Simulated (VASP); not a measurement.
**GW on GaAs**

Aim: the quasiparticle gap of GaAs, and what it costs to get it. The cell is of the wurtzite type, one of the forms listed for this formula. The start is a computed cell from the Materials Project.

Main program and level: VASP 6.6.1; LDA; plane waves and PAW (As, Ga_d), in the first sound run; inputs show where later runs differ.

Most raw output is cut from this account.

### 1. The structure

Symmetry: P6_3mc, No. 186, hexagonal system. The conventional cell has a = 3.994 Å, b = 3.994 Å, c = 6.586 Å, α = 90.00°, β = 90.00°, γ = 120.00°. Nearest to As lie 4 Ga at 2.45 to 2.46 Å. Nearest to Ga lie 4 As at 2.45 to 2.46 Å. Farther neighbours are not listed.

### 2. Relaxation

The atoms are relaxed first inside the given cell, which is kept (ISIF = 2), since band edges depend on the positions.

INCAR reads:

```
SYSTEM = GaAs
PREC = Accurate
ENCUT = 400
EDIFF = 1E-06
NELM = 100
ISMEAR = 0
SIGMA = 0.05
LREAL = .FALSE.
ALGO = Normal
GGA = CA
NBANDS = 24
LWAVE = .FALSE.
LCHARG = .FALSE.
KPAR = 8
IBRION = 2
NSW = 60
ISIF = 2
EDIFFG = -0.01
```

POSCAR reads:

```
GaAs
1.0
    3.9935904432      0.0000000000      0.0000000000
   -1.9967952216      3.4585507761      0.0000000000
    0.0000000000      0.0000000000      6.5861091900
As Ga
2 2
Direct
    0.6666666667      0.3333333333      0.8740159000
    0.3333333333      0.6666666667      0.3740159000
    0.6666666667      0.3333333333      0.4999841000
    0.3333333333      0.6666666667      0.9999841000
```

KPOINTS reads:

```
Automatic mesh
0
Gamma
6 6 3
0 0 0
```

PAW data sets: As and Ga_d (PBE family, release 64).

Run with:

```bash
$ mpirun -np 8 vasp_std
```

Elapsed: 2.8 s, on 8 MPI ranks of Intel Xeon 6975P-C (Granite Rapids), shared host; peak memory 1.3 GiB; 16 s of CPU time.

The PAW data sets were made with PBE, though LDA sets exist; this is a small mismatch. The run keeps the 12 symmetry operations of its start, so it cannot find a distortion of lower symmetry.

Hardly anything moved in the relaxation; the energy changed by under 0.2 meV an atom.

This step gave:

| Quantity | Value |
| --- | --- |
| free energy (TOTEN) | -19.27 eV |
| Fermi energy | 3.833 eV |
| pressure | -2.234 GPa |

At LDA, with these data sets, the largest force is down to 0.0045 eV/Å.

### 3. Ground state

This step: LDA; plane waves and PAW (As_GW, Ga_d_GW) (VASP 6.6.1).

The orbitals come from a self-consistent LDA run with a tight EDIFF and a narrow smearing. KPOINTS_OPT adds the bands along a path, which shows whether the mesh holds the band edges.

INCAR reads:

```
SYSTEM = GaAs
PREC = Accurate
ENCUT = 430
EDIFF = 1E-08
NELM = 100
ISMEAR = 0
SIGMA = 0.01
LREAL = .FALSE.
ALGO = Normal
GGA = CA
NBANDS = 24
LORBIT = 11
LWAVE = .TRUE.
LCHARG = .FALSE.
KPAR = 2
```

POSCAR is that of step 2.

KPOINTS reads:

```
Automatic mesh
0
Gamma
3 3 2
0 0 0
```

KPOINTS_OPT reads:

```
Line mode
12
Line-mode
Reciprocal
  0.00000000   0.00000000   0.00000000 GAMMA
  0.50000000   0.00000000   0.00000000 M

  0.50000000   0.00000000   0.00000000 M
  0.33333333   0.33333333   0.00000000 K

  0.33333333   0.33333333   0.00000000 K
  0.00000000   0.00000000   0.00000000 GAMMA

  0.00000000   0.00000000   0.00000000 GAMMA
  0.00000000   0.00000000   0.50000000 A

  0.00000000   0.00000000   0.50000000 A
  0.50000000   0.00000000   0.50000000 L

  0.50000000   0.00000000   0.50000000 L
  0.33333333   0.33333333   0.50000000 H

  0.33333333   0.33333333   0.50000000 H
  0.00000000   0.00000000   0.50000000 A

  0.50000000   0.00000000   0.50000000 L
  0.50000000   0.00000000   0.00000000 M

  0.33333333   0.33333333   0.00000000 K
  0.33333333   0.33333333   0.50000000 H
```

Potentials, in the order of the species: As_GW and Ga_d_GW (LDA family, release 64).

Run with:

```bash
$ mpirun -np 8 vasp_std
```

It took 9.6 s on 8 MPI ranks; peak memory 1.1 GiB; 65 s of CPU time.

Numbers from this step:

```yaml
free_energy_toten: -18.61 eV
fermi_energy: 3.880 eV
pressure: -1.738 GPa
least_gap_on_mesh_and_path: 0.2551 eV
least_direct_gap_on_mesh_and_path: 0.2551 eV
```

The highest empty bands on the path are converged less tightly, to about 0.1 eV. The electronic bands at the labelled points (eV, zero at the valence-band top; v1 is the highest filled band, c1 the lowest empty one):

```tsv
point	v4	v3	v2	v1	c1	c2	c3	c4
Γ	-1.26	-0.20	0.00	0.00	0.26	0.50	3.37	3.37
0.45 of the way	-3.28	-2.05	-0.93	-0.61	1.62	2.14	3.95	4.16
M	-4.17	-2.75	-2.48	-1.24	1.15	2.14	3.65	4.46
0.45 of the way	-4.18	-3.38	-2.58	-2.11	2.57	2.74	3.33	5.08
K	-4.60	-3.12	-3.12	-2.87	2.05	4.61	4.61	6.12
0.45 of the way	-4.08	-3.10	-1.53	-1.41	2.86	2.94	3.64	3.77
Γ	-1.26	-0.20	0.00	0.00	0.26	0.50	3.37	3.37
0.55 of the way	-1.09	-1.09	-0.28	-0.28	0.74	1.60	3.65	3.65
A	-0.72	-0.72	-0.72	-0.72	1.24	1.24	4.19	4.19
0.55 of the way	-2.51	-2.51	-1.64	-1.64	1.81	1.81	3.85	3.85
L	-2.25	-2.25	-2.12	-2.12	1.11	1.11	2.78	2.78
0.45 of the way	-3.16	-3.16	-1.93	-1.93	1.70	1.70	3.62	3.62
H	-3.91	-3.91	-1.78	-1.78	1.91	1.91	4.58	4.58
0.55 of the way	-2.40	-2.40	-2.01	-2.01	2.78	2.78	3.70	3.70
A	-0.72	-0.72	-0.72	-0.72	1.24	1.24	4.19	4.19
jump to L	-2.25	-2.25	-2.12	-2.12	1.11	1.11	2.78	2.78
0.45 of the way	-3.42	-2.55	-1.95	-1.59	1.08	1.31	3.44	3.82
M	-4.17	-2.75	-2.48	-1.24	1.15	2.14	3.65	4.46
jump to K	-4.60	-3.12	-3.12	-2.87	2.05	4.61	4.61	6.12
0.45 of the way	-4.45	-3.18	-2.60	-2.60	2.68	3.30	3.30	5.98
H	-3.91	-3.91	-1.78	-1.78	1.91	1.91	4.58	4.58
```

Of the projections kept (As, Ga), the largest for each band there; the rest of the weight can lie on other orbitals:

```tsv
point	v4	v3	v2	v1	c1	c2	c3	c4
Γ	As 0.65	As 0.73	As 0.76	As 0.76	Ga 0.52	Ga 0.62	Ga 0.83	Ga 0.83
M	As 0.56	As 0.61	As 0.60	As 0.65	Ga 0.63	Ga 0.55	As 0.68	Ga 0.67
K	As 0.58	As 0.59	As 0.59	As 0.61	Ga 0.64	As 0.62	As 0.62	Ga 0.77
Γ	As 0.65	As 0.73	As 0.76	As 0.76	Ga 0.52	Ga 0.62	Ga 0.83	Ga 0.83
A	As 0.68	As 0.68	As 0.68	As 0.68	Ga 0.60	Ga 0.60	Ga 0.71	Ga 0.71
L	As 0.61	As 0.61	As 0.62	As 0.62	Ga 0.61	Ga 0.61	Ga 0.64	Ga 0.64
```

The cell has a gap of 0.255 eV on mesh and path. Spin-orbit coupling is left out, which can shift or reorder these edges.

### 4. Empty bands, pseudo set GW light

The next step needs empty bands that the ground-state run didn't converge, so the Hamiltonian is diagonalised exactly for NBANDS bands, in a single step. LOPTICS writes the k-derivatives of the orbitals (WAVEDER), which give the long-wavelength limit of the screening.

INCAR reads:

```
SYSTEM = GaAs
PREC = Accurate
ENCUT = 430
ISMEAR = 0
SIGMA = 0.01
LREAL = .FALSE.
GGA = CA
NBANDS = 504
ALGO = Exact
NELM = 1
LWAVE = .TRUE.
LCHARG = .FALSE.
LOPTICS = .TRUE.
NEDOS = 1000
CSHIFT = 0.1
```

POSCAR is that of step 3.

KPOINTS is that of step 3.

Run with:

```bash
$ mpirun -np 8 vasp_std
```

Run time: 9 s. Hardware: 8 MPI ranks; peak memory 1.7 GiB; 60 s of CPU time.

The gap is read at the computed k points alone, so it is an upper bound if they miss the band edges.

A gap read on the k-mesh alone can miss the band edges.

This step gave:

| Item | Value |
| --- | --- |
| gap on the k-mesh | 0.2551 eV |
| least direct gap on the k-mesh | 0.2551 eV |

WAVECAR now holds 504 bands for 36 electrons. Its independent-particle dielectric tensor has xx, yy, zz = 1503.2, 1503.2, 360.4 on this mesh, which isn't tested for convergence in mesh or bands and lacks local fields. A value this large is set by the few k points at the smallest gap, and it enters the screening of any GW step.

### 5. G0W0, pseudo set GW light

This step: G0W0 on LDA; plane waves and PAW (As_GW, Ga_d_GW) (VASP 6.6.1).

One pass of GW corrects the levels to first order, with G and W from the starting orbitals.

INCAR reads:

```
SYSTEM = GaAs
PREC = Accurate
ENCUT = 430
ISMEAR = 0
SIGMA = 0.01
LREAL = .FALSE.
GGA = CA
NBANDS = 504
ALGO = EVGW0
NELMGW = 1
ENCUTGW = 180
NOMEGA = 48
PRECFOCK = Fast
NBANDSGW = 32
LWAVE = .FALSE.
LCHARG = .FALSE.
```

POSCAR is that of step 4.

KPOINTS is that of step 4.

Run with:

```bash
$ mpirun -np 8 vasp_std
```

It took 55 s on 8 MPI ranks; peak memory 3.3 GiB; 6.5 min of CPU time.

Numbers from this step:

| Item | Value |
| --- | --- |
| quasiparticle gap on the mesh | 1.199 eV |
| smallest direct quasiparticle gap on the mesh | 1.199 eV |
| gap of the starting orbitals on the mesh | 0.2551 eV |

GW takes the gap from 0.255 to 1.199 eV. Spin-orbit coupling is left out. The value holds for 504 bands, ENCUTGW = 180 eV and this mesh, and isn't shown to be converged in them. VASP warns that the automatic setting of its frequency mesh failed and advises more k points, so the value is in doubt.

### 6. Another starting point

This step: LDA; plane waves and PAW (As_sv_GW, Ga_sv_GW) (VASP 6.6.1).

To see what the semicore shells do, the chain is made again with data sets that hold them, at their higher cutoff. EDIFF is tight for accurate orbitals, and a narrow smearing avoids fractional occupations.

INCAR reads:

```
SYSTEM = GaAs
PREC = Accurate
ENCUT = 440
EDIFF = 1E-08
NELM = 100
ISMEAR = 0
SIGMA = 0.01
LREAL = .FALSE.
ALGO = Normal
GGA = CA
NBANDS = 54
LORBIT = 11
LWAVE = .TRUE.
LCHARG = .FALSE.
KPAR = 2
```

POSCAR is that of step 5.

KPOINTS is that of step 5.

Potentials, in the order of the species: As_sv_GW and Ga_sv_GW (LDA family, release 64).

Run with:

```bash
$ mpirun -np 8 vasp_std
```

Wall time 4.4 s (8 MPI ranks); peak memory 1.2 GiB; 27 s of CPU time.

Numbers from this step:

```
free energy (TOTEN)            : -18.49 eV
Fermi energy                   : 3.800 eV
pressure                       : -3.740 GPa
gap on the k-mesh              : 0.2469 eV
least direct gap on the k-mesh : 0.2469 eV
```

The run ends at a pressure of -3.74 GPa, with forces up to 0.044 eV/Å.

### 7. Empty bands, pseudo set GW sv

The empty bands are made again, for the run that follows.

INCAR reads:

```
SYSTEM = GaAs
PREC = Accurate
ENCUT = 440
ISMEAR = 0
SIGMA = 0.01
LREAL = .FALSE.
GGA = CA
NBANDS = 504
ALGO = Exact
NELM = 1
LWAVE = .TRUE.
LCHARG = .FALSE.
LOPTICS = .TRUE.
NEDOS = 1000
CSHIFT = 0.1
```

POSCAR is that of step 6.

KPOINTS is that of step 6.

Run with:

```bash
$ mpirun -np 8 vasp_std
```

Run time: 12 s. Hardware: 8 MPI ranks; peak memory 1.9 GiB; 80 s of CPU time.

### 8. G0W0, pseudo set GW sv

This step: G0W0 on LDA; plane waves and PAW (As_sv_GW, Ga_sv_GW) (VASP 6.6.1).

INCAR reads:

```
SYSTEM = GaAs
PREC = Accurate
ENCUT = 440
ISMEAR = 0
SIGMA = 0.01
LREAL = .FALSE.
GGA = CA
NBANDS = 504
ALGO = EVGW0
NELMGW = 1
ENCUTGW = 180
NOMEGA = 48
PRECFOCK = Fast
NBANDSGW = 56
LWAVE = .FALSE.
LCHARG = .FALSE.
```

POSCAR is that of step 7.

KPOINTS is that of step 7.

Run with:

```bash
$ mpirun -np 8 vasp_std
```

Run time: 2.6 min. Hardware: 8 MPI ranks; peak memory 3.7 GiB.

This step gave:

| Property | Result |
| --- | --- |
| quasiparticle gap on the mesh | 1.817 eV |
| smallest direct quasiparticle gap on the mesh | 1.817 eV |
| gap of the starting orbitals on the mesh | 0.2469 eV |

GW takes the gap from 0.247 to 1.817 eV. That is +617 meV against G0W0 on LDA with the lighter data sets. Spin-orbit coupling is left out. The value holds for 504 bands, ENCUTGW = 180 eV and this mesh, and isn't shown to be converged in them. VASP warns that the automatic setting of its frequency mesh failed and advises more k points, so the value is in doubt.

### 9. Summary

This step: GW series: G0W0 on LDA, G0W0 on LDA, semicore data sets; plane waves and PAW (VASP 6.6.1).

This step runs nothing: it gathers the runs above.

Cost is wall time times ranks on a shared host, with the step that makes the empty bands. GW runs:

```tsv
level	bands	ENCUTGW (eV)	NOMEGA	k mesh	starting gap (eV)	quasiparticle gap (eV)	direct gap (eV)	cost (core minutes)
G0W0 on LDA	504	180	48	3x3x2	0.2551	1.199	1.199	8.53
G0W0 on LDA, semicore data sets	504	180	48	3x3x2	0.2469	1.817	1.817	22.24
```

### 10. What came out

| Property | Result |
| --- | --- |
| G0W0 on LDA (As_GW and Ga_d_GW), 504 bands, ENCUTGW 180 eV, NOMEGA 48, mesh 3×3×2 | 0.255 → 1.199 eV |
| G0W0 on LDA (As_sv_GW and Ga_sv_GW), 504 bands, ENCUTGW 180 eV, NOMEGA 48, mesh 3×3×2 | 0.247 → 1.817 eV |

**Reading.** G0W0 gives a quasiparticle gap of 1.199 eV on the mesh, 0.94 eV over the LDA gap on the same mesh. On mesh and path the starting valence top lies at Γ and the conduction bottom at Γ, so the starting gap is direct. Both points lie on the GW mesh. One-shot gaps: 1.199 eV from LDA and 1.817 eV from LDA with semicore data sets. The starting gaps span 0.01 eV and the one-shot gaps 0.62 eV. Bands, response cutoff and mesh weren't tested for convergence. On a mesh this coarse the value is a test of cost more than a converged gap. The orbitals give an independent-particle dielectric component as large as 1503 on this mesh, where the few k points at the small direct gap weigh too much; the screening isn't converged. The exchange of the semicore shells in Ga_sv_GW enters in full, while their correlation needs a response cutoff well above 180 eV, so that run isn't converged and its gap can overshoot. Spin-orbit coupling is left out; with As and Ga in the cell it can split or shift band edges, by an amount that depends on which atoms form them and isn't tested here. VASP warned that the automatic setting of its frequency mesh failed, and advised more k points, in all GW runs. Those values are in doubt. Not tabulated here, as repeats of values shown or as unfit to read for their mesh, reference level or band range: gaps (empty bands, relaxation); eps2 curves (empty bands); eps1 curves and static values (empty bands).

### Correction: the frequency grid was too coarse

The log of the run of step 8 flags a fault:

```text
 -----------------------------------------------------------------------------
|                                                                             |
|           W    W    AA    RRRRR   N    N  II  N    N   GGGG   !!!           |
|           W    W   A  A   R    R  NN   N  II  NN   N  G    G  !!!           |
|           W    W  A    A  R    R  N N  N  II  N N  N  G       !!!           |
|           W WW W  AAAAAA  RRRRR   N  N N  II  N  N N  G  GGG   !            |
|           WW  WW  A    A  R   R   N   NN  II  N   NN  G    G                |
|           W    W  A    A  R    R  N    N  II  N    N   GGGG   !!!           |
|                                                                             |
|     Automatic setting of frequency mesh for GW failed. Frequency mesh       |
|     properly not suitable for determining QP energies. Consider             |
|     increasing number of kpoints.                                           |
|                                                                             |
 -----------------------------------------------------------------------------
```

The input set NOMEGA = 48 and nothing else about the grid, which reaches 379 eV with a spacing of 2.57 eV near 10 eV. Its first step, 2.62 eV, is too large beside a starting gap of 0.25 eV. The warning suggests more k points, but the grid itself can be refined on the same mesh. A coarse grid also brings a wide broadening, because the default CSHIFT goes as OMEGAMAX/NOMEGA, and that shifts the quasiparticle levels.

The cure is more frequencies, with the end of the grid's dense part (OMEGAMAX) set by hand. CSHIFT is fixed as well, or the broadening would change with every grid. After a fresh ground state and empty bands, the GW step runs with these changes:

```diff
-NOMEGA = 48
+NOMEGA = 384
+MAXMEM = 1400
+OMEGAMAX = 30
+CSHIFT = 0.2
```

MAXMEM only caps each rank's memory. Started by `mpirun -np 14 vasp_std`, it gives these band edges in OUTCAR:

```text
 k-point   1 :       0.0000    0.0000    0.0000
  band No.  KS-energies  QP-energies   sigma(KS)   V_xc(KS)     V^pw_x(r,r')   Z            occupation Imag(sigma)
    ...
     44       3.7070       3.3728     -14.6764     -14.2376     -15.9692       0.7615       2.0000       0.0192
     45       3.9539       4.4842     -13.9374     -14.6232      -9.6571       0.7733       0.0000      -0.0359
```

The series that tests it:

| run | NOMEGA | OMEGAMAX (eV) | CSHIFT (eV) | spacing near 10 eV (eV) | grid warning | gap (eV) | wall time |
| --- | --- | --- | --- | --- | --- | --- | --- |
| first run | 48 | default | default | 2.57 | yes | 1.817 | 2.6 min |
| the same again | 48 | default | default | 2.57 | yes | 1.817 | 2.4 min |
| test | 192 | 30 | 0.4 | 0.12 | yes | 1.125 | 3.4 min |
| test | 192 | 30 | 0.2 | 0.12 | yes | 1.118 | 3.5 min |
| rerun | 384 | 30 | 0.2 | 0.09 | no | 1.111 | 5.3 min |

Doubling the grid from 192 to 384 points moves the gap by 7 meV, and the warning is gone. Halving the broadening from 0.4 to 0.2 eV moves it by 7 meV. That leaves about 0.02 eV of doubt from the frequency integration. The first run was on 8 MPI ranks of Intel Xeon 6975P-C (Granite Rapids), shared host. The new runs used another build of VASP 6.6.1, on 14 MPI ranks of AMD EPYC (Zen 4) in a virtual machine, shared host.

Both GW runs, repeated in this way:

| run | first gap (eV) | rerun (eV) | change (eV) | NOMEGA | last doubling (eV) | wall time, on various hosts |
| --- | --- | --- | --- | --- | --- | --- |
| G0W0 on LDA, As_GW + Ga_d_GW (step 5) | 1.199 | 1.171 | -0.029 | 48 → 384 | -0.007 | 55 s (8 ranks) → 4.4 min (14 ranks) |
| G0W0 on LDA, As_sv_GW + Ga_sv_GW (step 8) | 1.817 | 1.111 | -0.705 | 48 → 384 | -0.007 | 2.6 min (8 ranks) → 5.3 min (14 ranks) |

The coarse grids put every gap too high, by 0.03 to 0.71 eV. The reruns' values replace them. The error isn't the same in every run: differences between these gaps change by up to 0.68 eV, so comparisons between the runs should be read from the reruns too. Anything else that rests on VASP's first quasiparticle levels still carries the first grid's error. Convergence in the bands, the response cutoff and the k mesh is a separate matter, which this test doesn't settle.

[Lines on the potential files, build, host, timing and source positions are cut from VASP's logs without a mark.]

[Logs are printed without paths, hosts, clocks, repeated set-up lines and the standing remarks that a program may print on its own settings, such as how far it seeks lower states.]

[Hosts, paths, dates, database ids (printed as entryN), source tags and the programs' standing remarks are cut or masked in the printed files.]

[Pressures printed for these runs are not shown converged in the cutoff: they can be off by several GPa and have the wrong sign.]

[In band tables of VASP the shares of atoms and orbitals are scaled to a sum of 1 inside the atoms' spheres.]
